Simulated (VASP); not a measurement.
# TePdS in VASP: further runs

The runs below take TePdS through relaxation of cell and atoms, with PBE, PBEsol, LDA.

Everything below comes from runs of VASP 6.6.1. Logs are shortened: lines on timing, memory, paths and dates and some standing lists are left out, and cuts for length are marked.

## 1. The cell of the first run

The cell holds a slab with vacuum, 3 atoms: a = 3.925 Å, b = 3.925 Å, c = 18.000 Å, α = 90.00°, β = 90.00°, γ = 120.00°.

## 2. Relaxation of cell and atoms, PBE

INCAR

```
ALGO = Normal ; DIPOL = 0.5 0.5 0.500
EDIFF = 1E-6 ; EDIFFG = -0.005
ENCUT = 600 ; GGA = PE
IBRION = 2 ; IDIPOL = 3
ISIF = 3 ; ISMEAR = -1
LASPH = True ; LCHARG = False
LDIPOL = True ; LREAL = False
LWAVE = False ; NELM = 60
NSW = 80 ; PREC = Accurate
SIGMA = 0.02
```

KPOINTS

```
k-points
0
Gamma
  12 12 1
```

POSCAR

```
TePdS
1.0
    3.9252179600      0.0000000000      0.0000000000
   -1.9626089800      3.3993384688      0.0000000000
    0.0000000000      0.0000000000     18.0000000000
Pd S Te
1 1 1
Direct
    0.0000000000      0.0000000000      0.5000000000
    0.3333333333      0.6666666667      0.5886091848
    0.6666666667      0.3333333333      0.4113908152
```

Potentials or basis: VASP PAW PBE potentials, release 64 (Pd, S, Te).

Launch:

```sh
> cat potpaw_PBE.64/Pd/POTCAR potpaw_PBE.64/S/POTCAR potpaw_PBE.64/Te/POTCAR > POTCAR
> mpirun -np 1 vasp_std > vasp.out
```

OUTCAR:

```text
EDIFF = 1E-6
   EDIFFG = -0.005
   ENCUT = 600
   GGA = PE
   IBRION = 2
   ISIF = 3
   ISMEAR = -1
   LASPH = True
   LREAL = False
   NELM = 60
   NSW = 80
   PREC = Accurate

 ion  position               nearest neighbor table
   1  0.000  0.000  0.500-   2 2.77   3 2.77   3 2.77   2 2.77   3 2.77   2 2.77
   2  0.333  0.667  0.589-   1 2.77   1 2.77   1 2.77
   3  0.667  0.333  0.411-   1 2.77   1 2.77   1 2.77

  LATTYP: Found a hexagonal cell.
 ALAT       =     3.9252179600
 C/A-ratio  =     4.5857326099

  Lattice vectors:

 A1 = (   3.9252179600,   0.0000000000,   0.0000000000)
 A2 = (  -1.9626089800,   3.3993384688,   0.0000000000)
 A3 = (   0.0000000000,   0.0000000000,  18.0000000000)

Analysis of symmetry for initial positions (statically):
=====================================================================
 Subroutine PRICEL returns:
 Original cell was already a primitive cell.

 Routine SETGRP: Setting up the symmetry group for a
 hexagonal supercell.

 Subroutine GETGRP returns: Found  6 space group operations
 (whereof  6 operations were pure point group operations)
 out of a pool of 24 trial point group operations.

The static configuration has the point symmetry C_3v.

Analysis of symmetry for dynamics (positions and initial velocities):
=====================================================================
 Subroutine PRICEL returns:
 Original cell was already a primitive cell.

 Routine SETGRP: Setting up the symmetry group for a
 hexagonal supercell.

 Subroutine GETGRP returns: Found  6 space group operations
 (whereof  6 operations were pure point group operations)
 out of a pool of 24 trial point group operations.

The dynamic configuration has the point symmetry C_3v.

 Subroutine INISYM returns: Found  6 space group operations
 (whereof  6 operations are pure point group operations),
 and found     1 'primitive' translations

----------------------------------------------------------------------------------------

                                     Primitive cell

  volume of cell :     240.1766

  direct lattice vectors                    reciprocal lattice vectors
     3.925217960  0.000000000  0.000000000     0.254762923  0.147087442  0.000000000
    -1.962608980  3.399338469  0.000000000     0.000000000  0.294174884  0.000000000
     0.000000000  0.000000000 18.000000000     0.000000000  0.000000000  0.055555556

  length of vectors
     3.925217960  3.925217960 18.000000000     0.294174884  0.294174884  0.055555556

  position of ions in fractional coordinates (direct lattice)
     0.000000000  0.000000000  0.500000000
     0.333333333  0.666666667  0.588609185
     0.666666667  0.333333333  0.411390815

  ion indices of the primitive-cell ions
   primitive index   ion index
                 1           1
                 2           2
                 3           3

----------------------------------------------------------------------------------------

 KPOINTS: k-points

Automatic generation of k-mesh.
 Grid dimensions read from file:
 generate k-points for:   12   12    1

 Generating k-lattice:

  Cartesian coordinates                     Fractional coordinates (reciprocal lattice)
     0.021230244  0.012257287  0.000000000     0.083333333 -0.000000000  0.000000000
     0.000000000  0.024514574  0.000000000     0.000000000  0.083333333  0.000000000
     0.000000000  0.000000000  0.055555556     0.000000000  0.000000000  1.000000000

  Length of vectors
     0.024514574  0.024514574  0.055555556

  Shift w.r.t. Gamma in fractional coordinates (k-lattice)
     0.000000000  0.000000000  0.000000000

 Subroutine IBZKPT returns following result:
 ===========================================

 Found     19 irreducible k-points:

 Following reciprocal coordinates:
            Coordinates               Weight
  0.000000  0.000000  0.000000      1.000000
  0.083333 -0.000000  0.000000      6.000000
  0.166667  0.000000  0.000000      6.000000
  0.250000  0.000000  0.000000      6.000000
  0.333333  0.000000  0.000000      6.000000
  0.416667 -0.000000  0.000000      6.000000
[... 11 lines left out ...]
  0.333333  0.250000  0.000000     12.000000
  0.333333  0.333333  0.000000      2.000000
   k-points           NKPTS =     19   k-points in BZ     NKDIM =     19   number of bands    NBANDS=     15
   number of dos      NEDOS =    301   number of ions     NIONS =      3
   total plane-waves  NPLWV = 147456
   dimension x,y,z NGX =    32 NGY =   32 NGZ =  144
   dimension x,y,z NGXF=    64 NGYF=   64 NGZF=  288
   ions per type =               1   1   1
   NGX,Y,Z   is equivalent  to a cutoff of  13.55, 13.55, 13.30 a.u.
   NGXF,Y,Z  is equivalent  to a cutoff of  27.11, 27.11, 26.60 a.u.
 SYSTEM =  unknown system
   PREC   = accura    normal or accurate (medium, high low for compatibility)
   ISTART =      0    job   : 0-new  1-cont  2-samecut
   ICHARG =      2    charge: 1-file 2-atom 10-const
   ISPIN  =      1    spin polarized calculation?
   LNONCOLLINEAR =      F non collinear calculations
   LSORBIT =      F    spin-orbit coupling
   LASPH  =      T    aspherical Exc in radial PAW
   ENCUT  =  600.0 eV  44.10 Ry    6.64 a.u.   7.84  7.84 35.95*2*pi/ulx,y,z
   NELM   =     60;   NELMIN=  2; NELMDL= -5     # of ELM steps
   EDIFF  = 0.1E-05   stopping-criterion for ELM
   LREAL  =      F    real-space projection
   EDIFFG = -.5E-02   stopping-criterion for IOM
   NSW    =     80    number of steps for IOM
   IBRION =      2    ionic relax: 0-MD 1-quasi-New 2-CG
   NFREE  =      1    steps in history (QN), initial steepest desc. (CG)
   ISIF   =      3    stress and relaxation
   ISYM   =      2    0-nonsym 1-usesym 2-fastsym
   POTIM  = 0.5000    time-step for ionic-motion
   TEBEG  =    0.0;   TEEND  =   0.0 temperature during run
   PSTRESS=    0.0 pullay stress
   NELECT =      22.0000    total number of electrons
   NUPDOWN=      -1.0000    fix difference up-down
   EMIN   =  10.00;   EMAX   =-10.00  energy-range for DOS
   EFERMI =   0.00;   METHOD = LEGACY
   ISMEAR =    -1;   SIGMA  =   0.02  broadening in eV -4-tet -1-fermi 0-gaus
   EFERMI_NEDOS =   21; number of points for ismear=-14 and -15
   IALGO  =     38    algorithm
   IMIX   =      4    mixing-type and parameters
     AMIX     =   0.40;   BMIX     =  1.00
     AMIX_MAG =   1.60;   BMIX_MAG =  1.00
  volume/ion in A,a.u.               =      80.06       540.26
  Fermi-wavevector in a.u.,A,eV,Ry     =   0.737970  1.394561  7.409733  0.544600
  Thomas-Fermi vector in A             =   1.831780
   LORBIT       =      0    0 simple, 1 ext, 2 COOP (PROOUT), +10 PAW based schemes
   GGA     = PE    functional components
   LHFCALC =     F    Hartree Fock is set to
   AEXX    =    0.0000 exact exchange contribution
   IVDW    =     0    specifies the selected vdW correction
   LEPSILON=     F    determine dielectric tensor
   LRPA    =     F    only Hartree local field effects (RPA)
 conjugate gradient relaxation of ions
 non-spin polarized calculation
  energy-cutoff  :      600.00
  volume of cell :      240.18
 maximum number of plane-waves:      8047
 NGX is ok and might be reduce to    32
   NGX = 15   NGY = 15   NGZ = 71

--------------------------------------- Ionic step        1  -------------------------------------------

 number of electron      22.0000000 magnetization

 Free energy of the ion-electron system (eV)
  ---------------------------------------------------
  ext. energy  EPLUGINS =         0.00000000
  ---------------------------------------------------
  free energy    TOTEN  =       -11.96460677 eV

  energy without entropy =      -11.96435130  energy(sigma->0) =      -11.96447903

------------------------ aborting loop because EDIFF is reached ----------------------------------------

  FORCE on cell =-STRESS in cart. coord.  units (eV):
  Direction    XX          YY          ZZ          XY          YZ          ZX
  --------------------------------------------------------------------------------------
  -------------------------------------------------------------------------------------
  Total       -5.1455578     -5.1455578     -6.4719697      0.0000000      0.0000000      0.0000000
  in kB      -34.3251427    -34.3251427    -43.1734112      0.0000000      0.0000000      0.0000000
  external PRESSURE =     -37.2745656 kB  Pullay stress =       0.0000000 kB
[... 94 lines left out ...]
  FREE ENERGIE OF THE ION-ELECTRON SYSTEM (eV)
  ---------------------------------------------------
  free  energy   TOTEN  =       -12.7811377805 eV

  energy  without entropy=      -12.7811215067  energy(sigma->0) =      -12.78112964

[... ionic steps 4 to 14 ...]

--------------------------------------- Ionic step       15  -------------------------------------------

 number of electron      21.9999997 magnetization

 dipolmoment           0.000000      0.000000      0.101453 electrons x Angstroem
[... 73 lines left out ...]
 number of electron      21.9999997 magnetization

 dipolmoment           0.000000     -0.000000      0.101362 electrons x Angstroem

 Free energy of the ion-electron system (eV)
  ---------------------------------------------------
  ext. energy  EPLUGINS =         0.00000000
  ---------------------------------------------------
  free energy    TOTEN  =       -12.92260869 eV

  energy without entropy =      -12.92260839  energy(sigma->0) =      -12.92260854

 E-fermi :  -1.2266     XC(G=0):  -4.1745

 val. band max:       -1.4460293491   @ k =   0.0000   0.0000   0.0000
 cond. band min:      -1.0108997097   @ k =   0.3333   0.3333   0.0000
 fundamental gap:      0.4351296394
 Fermi energy:        -1.2265925612

 k-point     1 :       0.0000    0.0000    0.0000
  band No.  band energies     occupation
      1     -14.4923      2.00000
      2     -12.7468      2.00000
      3      -6.3743      2.00000
      4      -6.3743      2.00000
      5      -6.2439      2.00000
      6      -4.6223      2.00000
      7      -4.6223      2.00000
      8      -3.1766      2.00000
      9      -1.9235      2.00000
     10      -1.4460      1.99997
     11      -1.4460      1.99997
     12       0.7607      0.00000
     13       0.7607      0.00000
     14       2.5987      0.00000
[... 313 lines left out ...]
      4      -6.0338      2.00000
      5      -5.9500      2.00000
      6      -5.0796      2.00000
      7      -4.8738      2.00000
      8      -4.5292      2.00000
      9      -3.4954      2.00000
     10      -3.2008      2.00000
     11      -2.8473      2.00000
     12      -1.0109      0.00004
     13       0.0547      0.00000
     14       4.3336      0.00000
     15       5.3965      0.00000

------------------------ aborting loop because EDIFF is reached ----------------------------------------

 vacuum level on the upper side and lower side of the slab       (xc-potential included)         0.704        -0.724

  FORCE on cell =-STRESS in cart. coord.  units (eV):
  Direction    XX          YY          ZZ          XY          YZ          ZX
  --------------------------------------------------------------------------------------
  -------------------------------------------------------------------------------------
  Total        0.0057496      0.0057496      0.0019409      0.0000000     -0.0000000      0.0000000
  in kB        0.0462851      0.0462851      0.0156242      0.0000000     -0.0000000      0.0000000
  external PRESSURE =       0.0360648 kB  Pullay stress =       0.0000000 kB
[... 18 lines left out ...]
  FREE ENERGIE OF THE ION-ELECTRON SYSTEM (eV)
  ---------------------------------------------------
  free  energy   TOTEN  =       -12.9226086946 eV

  energy  without entropy=      -12.9226083896  energy(sigma->0) =      -12.92260854

 reached required accuracy - stopping structural energy minimisation

 vacuum level on the upper side and lower side of the slab         4.703         3.234
```

Wall time 21 min (1 thread of Intel Xeon 8259CL, shared host); peak memory 0.5 GiB.

What came out:

* Free energy: -12.9226 eV
* Relaxed cell: a = 3.798 Å, b = 3.798 Å, c = 15.932 Å, α = 90.00°, β = 90.00°, γ = 120.00°
* Space group after relaxing (to 0.1 Å): P3m1 (No. 156)
* Energy gained by relaxing: 319.3 meV/atom
* Ionic steps: 17
* Largest force after relaxing: 0.004 eV/Å
* Band gap on the k mesh: 0.44 eV (least direct gap 0.91 eV)

Forces in eV/Å, atoms in the order of the input:
```
Pd   0.000  0.000 -0.004
S    0.000  0.000  0.001
Te   0.000  0.000  0.004
```

The path:
| step | energy change (eV) | largest force (eV/Å) | pressure (GPa) | volume (Å³) |
| --- | --- | --- | --- | --- |
| 1 | 0.0000 | 2.4294 | -3.73 | 240.18 |
| 2 | -0.6292 | 1.9734 | 4.16 | 181.04 |
| 3 | -0.8165 | 1.5103 | 0.37 | 196.92 |
| 4 | -0.8168 | 1.5267 | 0.52 | 196.11 |
| 5 | -0.9394 | 0.0694 | 0.42 | 195.64 |
| 6 | -0.9412 | 0.1664 | 0.43 | 195.57 |
| 7 | -0.9491 | 0.3059 | -0.36 | 200.35 |
| 8 | -0.9498 | 0.2611 | -0.19 | 199.29 |
| 9 | -0.9562 | 0.0996 | -0.08 | 199.14 |
| 10 | -0.9573 | 0.0925 | -0.02 | 199.05 |
| 11 | -0.9573 | 0.1075 | -0.01 | 199.04 |
| 12 | -0.9580 | 0.0228 | 0.02 | 198.91 |
| 13 | -0.9580 | 0.0075 | 0.02 | 198.88 |
| 14 | -0.9580 | 0.0066 | 0.03 | 198.88 |
| 15 | -0.9580 | 0.0228 | -0.05 | 199.30 |
| 16 | -0.9580 | 0.0053 | 0.00 | 199.03 |
| 17 | -0.9580 | 0.0044 | 0.00 | 199.02 |

Final structure:
```
Pd S Te
1.0
     3.79796    0.00000    0.00000
    -1.89898    3.28913    0.00000
     0.00000    0.00000   15.93222
Pd S Te
1 1 1
Direct
  0.00000 0.00000 0.50585
  0.33333 0.66667 0.57917
  0.66667 0.33333 0.41498
```

Levels at points of the mesh, in eV from the valence-band top:
| k point | band 8 | band 9 | band 10 | band 11 | band 12 | band 13 | band 14 | band 15 |
| --- | --- | --- | --- | --- | --- | --- | --- | --- |
| (0.00, 0.00, 0.00) | -1.73 | -0.48 | 0.00 | 0.00 | 2.21 | 2.21 | 4.04 | 5.27 |
| (0.50, 0.00, 0.00) | -2.80 | -2.30 | -1.84 | -1.31 | 1.43 | 1.86 | 4.50 | 5.70 |

Caveat: the volume moved by over 15 % at a fixed basis, so the end points are rough; the relaxation moved the vacuum too, so the length across it says nothing of the material; spin-orbit coupling is left out, which moves the levels of the heavy elements.

[end of part 1 of 2]

Checking the settings:

A setting needs another look in one of the VASP runs behind these results (TePdS, PBE, 12×12×1 mesh). ISIF = 3 relaxes the whole cell, including the vector across the vacuum. That length has no physical value to relax to, so the relaxed volume means nothing, and if the vacuum shrinks the periodic images begin to interact. Only the in-plane vectors should relax.

The run was repeated with this line in the INCAR, and nothing else changed:

```
LATTICE_CONSTRAINTS = .TRUE. .TRUE. .FALSE.
```

|  | first run | second run |
| --- | --- | --- |
| length of the vector across the vacuum (Å) | 15.932 | 18.000 |
| relaxed length of the first cell vector (Å) | 3.798 | 3.797 |
| relaxed length of the second cell vector (Å) | 3.798 | 3.797 |
| gap on the k mesh (eV) | 0.44 | 0.43 |

The first run's third vector and volume are artefacts of the relaxation. The in-plane vectors agree to 0.002 Å, so those stand.

Both runs used VASP 6.6.1, the later one in a build with local bug fixes that don't change this comparison. The second took 14 min on one core of an Intel Xeon 6975P-C, on a shared host.
